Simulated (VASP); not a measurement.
# Co (P6_3/mmc) in VASP: a series of runs

The runs below take Co through single point, relaxation of cell and atoms, with LDA.

Everything below comes from runs of VASP 6.6.1. Logs are shortened: lines on timing, memory, paths and dates and some standing lists are left out, and cuts for length are marked.

## Step 1: The cell of the first run

The structure is hexagonal, space group P6_3/mmc (No. 194). Conventional cell: a = 2.390 Å, b = 2.390 Å, c = 7.781 Å, α = 90.00°, β = 90.00°, γ = 120.00°. Within 3.2 Å of Co (site symmetry -3m) lie 12 Co at 2.39 Å. Within 3.2 Å of Co (site symmetry -6m2) lie 12 Co at 2.39 Å.

## Step 2: Single point, LDA

INCAR

```
  ALGO = Normal
  EDIFF = 1E-6
  ENCUT = 520
  GGA = CA
  ISIF = 2
  ISMEAR = -1
  LASPH = T
  LCHARG = F
  LREAL = F
  LWAVE = F
  NBANDS = 26
  NELM = 100
  PREC = Accurate
  SIGMA = 0.1
```

KPOINTS

```
k-points
0
Gamma
  14 14 4
```

POSCAR

```
Co
1.0
    2.3903467482      0.0000000000      0.0000000000
   -1.1951733741      2.0701010078      0.0000000000
    0.0000000000      0.0000000000      7.7809171321
Co
4
Direct
    1.0000000000      1.0000000000      0.0000000000
    1.0000000000      1.0000000000      0.5000000000
    0.3333333333      0.6666666667      0.2500000000
    0.6666666667      0.3333333333      0.7500000000
```

Potentials or basis: VASP PAW LDA potentials, release 64 (Co).

The run is started by

```bash
> cat potpaw_LDA.64/Co/POTCAR > POTCAR
> mpirun -np 1 vasp_std > vasp.out
```

OUTCAR:

```text
EDIFF = 1E-6
   ENCUT = 520
   GGA = CA
   ISIF = 2
   ISMEAR = -1
   LASPH = T
   LREAL = F
   NELM = 100
   PREC = Accurate

 ion  position               nearest neighbor table
   1  0.000  0.000  0.000-   3 2.39   4 2.39   4 2.39   3 2.39   4 2.39   3 2.39
   2  0.000  0.000  0.500-   3 2.39   4 2.39   4 2.39   3 2.39   4 2.39   3 2.39
   3  0.333  0.667  0.250-   1 2.39   2 2.39   1 2.39   2 2.39   1 2.39   2 2.39
   4  0.667  0.333  0.750-   1 2.39   2 2.39   1 2.39   2 2.39   1 2.39   2 2.39

  LATTYP: Found a hexagonal cell.
 ALAT       =     2.3903467482
 C/A-ratio  =     3.2551415973

  Lattice vectors:

 A1 = (   2.3903467482,   0.0000000000,   0.0000000000)
 A2 = (  -1.1951733741,   2.0701010078,   0.0000000000)
 A3 = (   0.0000000000,   0.0000000000,   7.7809171321)

Analysis of symmetry for initial positions (statically):
=====================================================================
 Subroutine PRICEL returns:
 Original cell was already a primitive cell.

 Routine SETGRP: Setting up the symmetry group for a
 hexagonal supercell.

 Subroutine GETGRP returns: Found 24 space group operations
 (whereof 12 operations were pure point group operations)
 out of a pool of 24 trial point group operations.

The static configuration has the point symmetry D_3d.
 The point group associated with its full space group is D_6h.

Analysis of symmetry for dynamics (positions and initial velocities):
=====================================================================
 Subroutine PRICEL returns:
 Original cell was already a primitive cell.

 Routine SETGRP: Setting up the symmetry group for a
 hexagonal supercell.

 Subroutine GETGRP returns: Found 24 space group operations
 (whereof 12 operations were pure point group operations)
 out of a pool of 24 trial point group operations.

The dynamic configuration has the point symmetry D_3d.
 The point group associated with its full space group is D_6h.

 Subroutine INISYM returns: Found 24 space group operations
 (whereof 12 operations are pure point group operations),
 and found     1 'primitive' translations

----------------------------------------------------------------------------------------

                                     Primitive cell

  volume of cell :      38.5020

  direct lattice vectors                    reciprocal lattice vectors
     2.390346748  0.000000000  0.000000000     0.418349346  0.241534108  0.000000000
    -1.195173374  2.070101008  0.000000000     0.000000000  0.483068216  0.000000000
     0.000000000  0.000000000  7.780917132     0.000000000  0.000000000  0.128519554

  length of vectors
     2.390346748  2.390346748  7.780917132     0.483068216  0.483068216  0.128519554

  position of ions in fractional coordinates (direct lattice)
     0.000000000  0.000000000  0.000000000
     0.000000000  0.000000000  0.500000000
     0.333333333  0.666666667  0.250000000
     0.666666667  0.333333333  0.750000000

  ion indices of the primitive-cell ions
   primitive index   ion index
                 1           1
                 2           2
                 3           3
                 4           4

----------------------------------------------------------------------------------------

 KPOINTS: k-points

Automatic generation of k-mesh.
 Grid dimensions read from file:
 generate k-points for:   14   14    4

 Generating k-lattice:

  Cartesian coordinates                     Fractional coordinates (reciprocal lattice)
     0.029882096  0.017252436  0.000000000     0.071428571  0.000000000  0.000000000
     0.000000000  0.034504873  0.000000000     0.000000000  0.071428571  0.000000000
     0.000000000  0.000000000  0.032129889     0.000000000  0.000000000  0.250000000

  Length of vectors
     0.034504873  0.034504873  0.032129889

  Shift w.r.t. Gamma in fractional coordinates (k-lattice)
     0.000000000  0.000000000  0.000000000

 Subroutine IBZKPT returns following result:
 ===========================================

 Found     72 irreducible k-points:

 Following reciprocal coordinates:
            Coordinates               Weight
  0.000000  0.000000  0.000000      1.000000
  0.071429  0.000000  0.000000      6.000000
  0.142857  0.000000  0.000000      6.000000
  0.214286  0.000000  0.000000      6.000000
  0.285714  0.000000  0.000000      6.000000
  0.357143  0.000000  0.000000      6.000000
[... 16 lines left out ...]
  0.285714  0.285714  0.000000      6.000000
  0.357143  0.285714  0.000000      6.000000
 [... further k-points ...]
   k-points           NKPTS =     72   k-points in BZ     NKDIM =     72   number of bands    NBANDS=     26
   number of dos      NEDOS =    301   number of ions     NIONS =      4
   total plane-waves  NPLWV =  19440
   dimension x,y,z NGX =    18 NGY =   18 NGZ =   60
   dimension x,y,z NGXF=    36 NGYF=   36 NGZF=  120
   ions per type =               4
   NGX,Y,Z   is equivalent  to a cutoff of  12.52, 12.52, 12.82 a.u.
   NGXF,Y,Z  is equivalent  to a cutoff of  25.04, 25.04, 25.64 a.u.
 SYSTEM =  unknown system
   PREC   = accura    normal or accurate (medium, high low for compatibility)
   ISTART =      0    job   : 0-new  1-cont  2-samecut
   ICHARG =      2    charge: 1-file 2-atom 10-const
   ISPIN  =      1    spin polarized calculation?
   LNONCOLLINEAR =      F non collinear calculations
   LSORBIT =      F    spin-orbit coupling
   LASPH  =      T    aspherical Exc in radial PAW
   ENCUT  =  520.0 eV  38.22 Ry    6.18 a.u.   4.44  4.44 14.47*2*pi/ulx,y,z
   NELM   =    100;   NELMIN=  2; NELMDL= -5     # of ELM steps
   EDIFF  = 0.1E-05   stopping-criterion for ELM
   LREAL  =      F    real-space projection
   EDIFFG = 0.1E-04   stopping-criterion for IOM
   NSW    =      0    number of steps for IOM
   IBRION =     -1    ionic relax: 0-MD 1-quasi-New 2-CG
   NFREE  =      0    steps in history (QN), initial steepest desc. (CG)
   ISIF   =      2    stress and relaxation
   ISYM   =      2    0-nonsym 1-usesym 2-fastsym
   POTIM  = 0.5000    time-step for ionic-motion
   TEBEG  =    0.0;   TEEND  =   0.0 temperature during run
   PSTRESS=    0.0 pullay stress
   NELECT =      36.0000    total number of electrons
   NUPDOWN=      -1.0000    fix difference up-down
   EMIN   =  10.00;   EMAX   =-10.00  energy-range for DOS
   EFERMI =   0.00;   METHOD = LEGACY
   ISMEAR =    -1;   SIGMA  =   0.10  broadening in eV -4-tet -1-fermi 0-gaus
   EFERMI_NEDOS =   21; number of points for ismear=-14 and -15
   IALGO  =     38    algorithm
   IMIX   =      4    mixing-type and parameters
     AMIX     =   0.40;   BMIX     =  1.00
     AMIX_MAG =   1.60;   BMIX_MAG =  1.00
  volume/ion in A,a.u.               =       9.63        64.96
  Fermi-wavevector in a.u.,A,eV,Ry     =   1.600840  3.025149 34.867496  2.562689
  Thomas-Fermi vector in A             =   2.697912
   LORBIT       =      0    0 simple, 1 ext, 2 COOP (PROOUT), +10 PAW based schemes
   GGA     = CA    functional components
   LHFCALC =     F    Hartree Fock is set to
   AEXX    =    0.0000 exact exchange contribution
   IVDW    =     0    specifies the selected vdW correction
   LEPSILON=     F    determine dielectric tensor
   LRPA    =     F    only Hartree local field effects (RPA)
 non-spin polarized calculation
  energy-cutoff  :      520.00
  volume of cell :       38.50
 maximum number of plane-waves:      1067
 NGX is ok and might be reduce to    18
   NGX =  9   NGY =  9   NGZ = 29

 number of electron      36.0000044 magnetization

 Free energy of the ion-electron system (eV)
  ---------------------------------------------------
  ext. energy  EPLUGINS =         0.00000000
  ---------------------------------------------------
  free energy    TOTEN  =       -32.33608299 eV

  energy without entropy =      -32.04165120  energy(sigma->0) =      -32.18886709

 E-fermi :  11.7442     XC(G=0): -14.4714

 val. band max:       11.7436247945   @ k =   0.2857   0.0714   0.0000
 cond. band min:      11.7473163072   @ k =   0.2857   0.0000   0.2500
 fundamental gap:      0.0036915127
 Fermi energy:        11.7441944661

 k-point     1 :       0.0000    0.0000    0.0000
  band No.  band energies     occupation
      1       2.1919      2.00000
      2       4.6215      2.00000
      3       4.6237      2.00000
      4       6.4218      2.00000
      5       9.1028      2.00000
      6       9.1169      2.00000
[... 18 lines left out ...]
     25      19.5910      0.00000
     26      28.2446      0.00000

 k-point     2 :       0.0714    0.0000    0.0000
  band No.  band energies     occupation
      1       2.3896      2.00000
      2       4.7907      2.00000
      3       4.7932      2.00000
      4       6.5564      2.00000
      5       8.9593      2.00000
      6       9.0444      2.00000
[... 18 lines left out ...]
     25      19.6070      0.00000
     26      28.3690      0.00000

 k-point     3 :       0.1429    0.0000    0.0000
  band No.  band energies     occupation
      1       2.9664      2.00000
      2       5.2613      2.00000
      3       5.2651      2.00000
      4       6.9169      2.00000
      5       8.6760      2.00000
      6       8.8677      2.00000
[... 18 lines left out ...]
     25      19.6672      0.00000
     26      28.7562      0.00000

 k-point     4 :       0.2143    0.0000    0.0000
  band No.  band energies     occupation
      1       3.8653      2.00000
      2       5.8931      2.00000
      3       5.8996      2.00000
      4       7.3391      2.00000
      5       8.4305      2.00000
      6       8.5649      2.00000
[... 18 lines left out ...]
     25      19.7969      0.00000
     26      27.5111      0.00000
[... 496 lines left out ...]
      1       7.1391      2.00000
      2       7.2061      2.00000
      3       7.5919      2.00000
      4       7.9310      2.00000
      5       7.9422      2.00000
      6       8.0647      2.00000
[... 18 lines left out ...]
     25      20.8271      0.00000
     26      20.9270      0.00000

 k-point    23 :       0.2857    0.2857    0.0000
  band No.  band energies     occupation
      1       7.5423      2.00000
      2       7.5619      2.00000
      3       7.6025      2.00000
      4       7.7492      2.00000
      5       7.9343      2.00000
      6       8.0255      2.00000
[... 18 lines left out ...]
     25      19.7354      0.00000
     26      21.4170      0.00000

 k-point    24 :       0.3571    0.2857    0.0000
  band No.  band energies     occupation
      1       7.5402      2.00000
      2       7.6786      2.00000
      3       7.8704      2.00000
      4       7.8767      2.00000
      5       8.0476      2.00000
      6       8.1062      2.00000
[... 18 lines left out ...]
     25      19.3478      0.00000
     26      20.1885      0.00000

 [... further k-points ...]

------------------------ aborting loop because EDIFF is reached ----------------------------------------

  FORCE on cell =-STRESS in cart. coord.  units (eV):
  Direction    XX          YY          ZZ          XY          YZ          ZX
  --------------------------------------------------------------------------------------
  -------------------------------------------------------------------------------------
  Total       -0.2110991     -0.2110991     -0.2184168     -0.0000000      0.0000000     -0.0000000
  in kB       -8.7844346     -8.7844346     -9.0889428     -0.0000000      0.0000000     -0.0000000
  external PRESSURE =      -8.8859374 kB  Pullay stress =       0.0000000 kB

 VOLUME and BASIS-vectors are now :
 -----------------------------------------------------------------------------
  energy-cutoff  :      520.00
  volume of cell :       38.50
      direct lattice vectors                 reciprocal lattice vectors
     2.390346748  0.000000000  0.000000000     0.418349346  0.241534108  0.000000000
    -1.195173374  2.070101008  0.000000000     0.000000000  0.483068216  0.000000000
     0.000000000  0.000000000  7.780917132     0.000000000  0.000000000  0.128519554

 POSITION                                       TOTAL-FORCE (eV/Angst)
 -----------------------------------------------------------------------------------
      0.00000      0.00000      0.00000        -0.000000      0.000000      0.000000
      0.00000      0.00000      3.89046        -0.000000      0.000000      0.000000
     -0.00000      1.38007      1.94523        -0.000000      0.000000     -0.000000
      1.19517      0.69003      5.83569         0.000000     -0.000000      0.000000
 -----------------------------------------------------------------------------------
    total drift:                                0.000000     -0.000000      0.000000

  FREE ENERGIE OF THE ION-ELECTRON SYSTEM (eV)
  ---------------------------------------------------
  free  energy   TOTEN  =       -32.3360829943 eV

  energy  without entropy=      -32.0416511951  energy(sigma->0) =      -32.18886709
```

Run time: 41 s. Hardware: 1 thread of Intel Xeon Platinum 8488C (Sapphire Rapids), shared host; peak memory 0.17 GiB.

What came out:

```
Free energy            : -32.3361 eV
Pressure               : -0.9 GPa
Band gap on the k mesh : zero (band 18 reaches 12.27 eV, above the bottom of band 19 at 10.96 eV)
```

Levels at points of the mesh, in eV from the Fermi level:
```
           k point  band 16  band 17  band 18  band 19  band 20  band 21
(0.00, 0.00, 0.00)    -0.94    -0.94    -0.53    -0.53    -0.21    -0.21
(0.50, 0.00, 0.00)     0.40     0.43     0.53     0.53     0.53     0.56
(0.00, 0.00, 0.50)    -1.71    -0.73    -0.73    -0.73    -0.73     0.08
(0.50, 0.00, 0.50)    -0.04     0.38     0.38     0.52     0.52     2.07
```

Caveat: the run has no spin polarisation. Spin polarisation is off, so any magnetic state and its effect on volume and gap are missing.

## Step 3: Single point, LDA

INCAR

```
SYSTEM = Co
ALGO = Normal
EDIFF = 1E-7
ENCUT = 520
GGA = CA
ISIF = 2
ISMEAR = -1
LASPH = .True.
LCHARG = .False.
LREAL = .False.
LWAVE = .False.
NBANDS = 26
NELM = 60
PREC = Accurate
SIGMA = 0.1
```

KPOINTS

```
k-points
0
Gamma
  17 17 5
  0 0 0
```

POSCAR is that of step 2.

Potentials or basis: VASP PAW LDA potentials, release 64 (Co).

The run is started by

```bash
> cat potpaw_LDA.64/Co/POTCAR > POTCAR
> mpirun -np 1 vasp_std > vasp.out
```

It took 57 s on 1 thread of Intel Xeon Platinum 8488C (Sapphire Rapids), shared host; peak memory 0.18 GiB.

The run converged. Its results:

```yaml
Free_energy: -32.3376 eV
Pressure: -0.9 GPa
Band_gap_on_the_k_mesh: zero (band 18 reaches 12.16 eV, above the bottom of band 19 at 11.04 eV)
```

Levels at points of the mesh, in eV from the Fermi level:
| k point | band 13 | band 14 | band 15 | band 16 | band 17 | band 18 | band 19 | band 20 | band 21 | band 22 |
| --- | --- | --- | --- | --- | --- | --- | --- | --- | --- | --- |
| (0.00, 0.00, 0.00) | -1.89 | -1.82 | -1.82 | -0.94 | -0.94 | -0.53 | -0.53 | -0.21 | -0.21 | -0.14 |

Caveat: the run has no spin polarisation.

## Step 4: Single point, LDA

INCAR

```
SYSTEM = Co
PREC = Accurate
ENCUT = 520
EDIFF = 1E-6
ISMEAR = -1
SIGMA = 0.1
LREAL = .FALSE.
LASPH = .TRUE.
NELM = 60
ALGO = Normal
ISIF = 2
LWAVE = .FALSE.
LCHARG = .FALSE.
GGA = CA
NBANDS = 26
```

KPOINTS

```
Automatic mesh
0
G
  20 20 6
  0 0 0
```

POSCAR is that of step 3.

The run is started by

```bash
> cat potpaw_LDA.64/Co/POTCAR > POTCAR
> mpirun -np 1 vasp_std > vasp.out
```

Run time: 97 s. Hardware: 1 thread of Intel Xeon Platinum 8488C (Sapphire Rapids), shared host; peak memory 0.23 GiB.

Results (log left out):

```
Free energy            : -32.3386 eV
Pressure               : -0.8 GPa
Band gap on the k mesh : zero (band 18 reaches 12.27 eV, above the bottom of band 19 at 10.96 eV)
```

Levels at points of the mesh, in eV from the Fermi level:
| k point | band 15 | band 16 | band 17 | band 18 | band 19 | band 20 | band 21 | band 22 |
| --- | --- | --- | --- | --- | --- | --- | --- | --- |
| (0.00, 0.00, 0.00) | -1.82 | -0.94 | -0.94 | -0.53 | -0.53 | -0.21 | -0.21 | -0.14 |
| (0.50, 0.00, 0.00) | 0.37 | 0.40 | 0.43 | 0.53 | 0.53 | 0.53 | 0.56 | 1.72 |
| (0.00, 0.00, 0.50) | -1.71 | -1.71 | -0.73 | -0.73 | -0.73 | -0.73 | 0.08 | 0.08 |
| (0.50, 0.00, 0.50) | -0.05 | -0.05 | 0.38 | 0.38 | 0.51 | 0.51 | 2.07 | 2.07 |

Caveat: the run has no spin polarisation. Spin polarisation is off, so any magnetic state and its effect on volume and gap are missing.

## Step 5: Relaxation of cell and atoms, LDA

This run uses another cell than the first one, of 11.07 Å³/atom, 1.150 times its volume.

INCAR

```
PREC     = Accurate       # precision mode
ENCUT    = 600            # plane-wave cutoff, eV
EDIFF    = 1E-6           # SCF threshold, eV
ISMEAR   = -1             # smearing method
SIGMA    = 0.1            # smearing width, eV
LREAL    = F              # projectors in reciprocal space
LASPH    = T              # aspherical terms in the spheres
NELM     = 100            # most SCF steps
ALGO     = Normal         # electronic algorithm
ISIF     = 3              # what is computed and relaxed
LWAVE    = F              # write WAVECAR
LCHARG   = F              # write CHGCAR
GGA      = CA             # functional
IBRION   = 2              # ionic algorithm
NSW      = 80             # ionic steps
EDIFFG   = -0.01          # ionic threshold
```

KPOINTS

```
regular mesh
0
Gamma
  14 14 4
```

POSCAR

```
Co
1.0
    2.5018845205      0.0000000000      0.0000000000
   -1.2509422603      2.1666955521      0.0000000000
    0.0000000000      0.0000000000      8.1711548441
Co
4
Direct
    0.0000000000      0.0000000000      0.0000000000
    0.0000000000      0.0000000000      0.5000000000
    0.3333333333      0.6666666667      0.2500000000
    0.6666666667      0.3333333333      0.7500000000
```

The run is started by

```bash
> cat potpaw_LDA.64/Co/POTCAR > POTCAR
> mpirun -np 1 vasp_std > vasp.out
```

It took 5.1 min on 1 thread of Intel Xeon Platinum 8488C (Sapphire Rapids), shared host; peak memory 0.2 GiB.

It converged, with:

| Quantity | Value |
| --- | --- |
| Free energy | -32.3381 eV |
| Relaxed volume | 9.60 Å³/atom |
| Relaxed cell | a = 2.388 Å, b = 2.388 Å, c = 7.772 Å, α = 90.00°, β = 90.00°, γ = 120.00° |
| Space group after relaxing (to 0.05 Å) | P6_3/mmc (No. 194) |
| Energy gained by relaxing | 166.7 meV/atom |
| Ionic steps | 8 |
| Pressure after relaxing | 0.0 GPa |

Step by step:
| step | energy change (eV) | largest force (eV/Å) | pressure (GPa) | volume (Å³) |
| --- | --- | --- | --- | --- |
| 1 | 0.0000 | 0.0000 | -31.44 | 44.29 |
| 2 | 0.9114 | 0.0000 | 91.56 | 31.77 |
| 3 | -0.6649 | 0.0000 | -2.04 | 38.65 |
| 4 | -0.6665 | 0.0000 | -0.56 | 38.45 |
| 5 | -0.6666 | 0.0000 | 0.50 | 38.34 |
| 6 | -0.6665 | 0.0000 | -0.84 | 38.49 |
| 7 | -0.6667 | 0.0000 | -0.11 | 38.39 |
| 8 | -0.6667 | 0.0000 | 0.05 | 38.38 |

Final structure:
```
CELL_PARAMETERS angstrom
2.38806 0.00000 0.00000
-1.19403 2.06812 0.00000
0.00000 0.00000 7.77171
ATOMIC_POSITIONS crystal
Co 0.00000 0.00000 0.00000
Co 0.00000 0.00000 0.50000
Co 0.33333 0.66667 0.25000
Co 0.66667 0.33333 0.75000
```

Levels at points of the mesh, in eV from the Fermi level:
| k point | band 16 | band 17 | band 18 | band 19 | band 20 | band 21 |
| --- | --- | --- | --- | --- | --- | --- |
| (0.00, 0.00, 0.00) | -0.95 | -0.95 | -0.53 | -0.53 | -0.21 | -0.21 |
| (0.50, 0.00, 0.00) | 0.40 | 0.43 | 0.52 | 0.53 | 0.54 | 0.56 |
| (0.00, 0.00, 0.50) | -1.72 | -0.73 | -0.73 | -0.73 | -0.73 | 0.08 |
| (0.50, 0.00, 0.50) | -0.05 | 0.38 | 0.38 | 0.52 | 0.52 | 2.07 |

Caveat: the bands computed are all filled at some k points, so no gap is given; the run has no spin polarisation.

## Step 6: Overview

```tsv
task	cell	k mesh	cutoff (eV)	gap on the mesh (eV)	pressure (GPa)
single point	a = 2.390, b = 2.390, c = 7.781 Å, angles 90.0, 90.0, 120.0°, 4 atoms	14 × 14 × 4	520	none	-0.9
single point	a = 2.390, b = 2.390, c = 7.781 Å, angles 90.0, 90.0, 120.0°, 4 atoms	17 × 17 × 5	520	none	-0.9
single point	a = 2.390, b = 2.390, c = 7.781 Å, angles 90.0, 90.0, 120.0°, 4 atoms	20 × 20 × 6	520	none	-0.8
relaxation of cell and atoms	relaxed from a = 2.502, b = 2.502, c = 8.171 Å, angles 90.0, 90.0, 120.0°, 4 atoms	14 × 14 × 4	600	-	0.0
```

Alike in all rows: level LDA; potentials or basis VASP PAW LDA potentials, release 64 (Co); no spin polarisation; smearing fermi-dirac 0.1 eV.

Every run on the cell as given and a fine mesh finds a metal.

Caveats: the run has no spin polarisation; the bands computed are all filled at some k points, so no gap is given (some runs).

Absolute energies hang on the potentials; compare differences alone.

A closer look at the VASP input:

The output of one of the VASP runs behind these results (Co, LDA, 14×14×4 mesh) holds a warning:

```
Your highest band is occupied at some k-points! Unless you are
performing a calculation for an insulator or semiconductor, without
unoccupied bands, you have included TOO FEW BANDS!! Please increase
the parameter NBANDS in file INCAR to ensure that the highest band
is unoccupied at all k-points. It is always recommended to include
a few unoccupied bands to accelerate the convergence of
molecular-dynamics runs (even for insulators or semiconductors),
since the presence of unoccupied bands improves wavefunction
prediction and helps to suppress 'band-crossings'.
```

With 22 bands the highest one wasn't always empty. A run without an empty band can't tell whether further states should be occupied, and if they should, its results are off.

The run was repeated with this line in the INCAR, all else as before:

```
NBANDS = 31
```

The warning no longer appears.

|  | first run | second run |
| --- | --- | --- |
| energy per atom, σ → 0 (eV) | -8.0482 | -8.0481 |
| relaxed volume per atom (Å³) | 9.60 | 9.60 |
| relaxed length of the first cell vector (Å) | 2.388 | 2.388 |
| relaxed length of the third cell vector (Å) | 7.772 | 7.775 |

Here the values hardly move, which could only be known by checking.

Both runs used VASP 6.6.1, the later one in a build with local bug fixes. The second took 7.3 min on one core of an Intel Xeon Platinum 8375C, on a shared host.
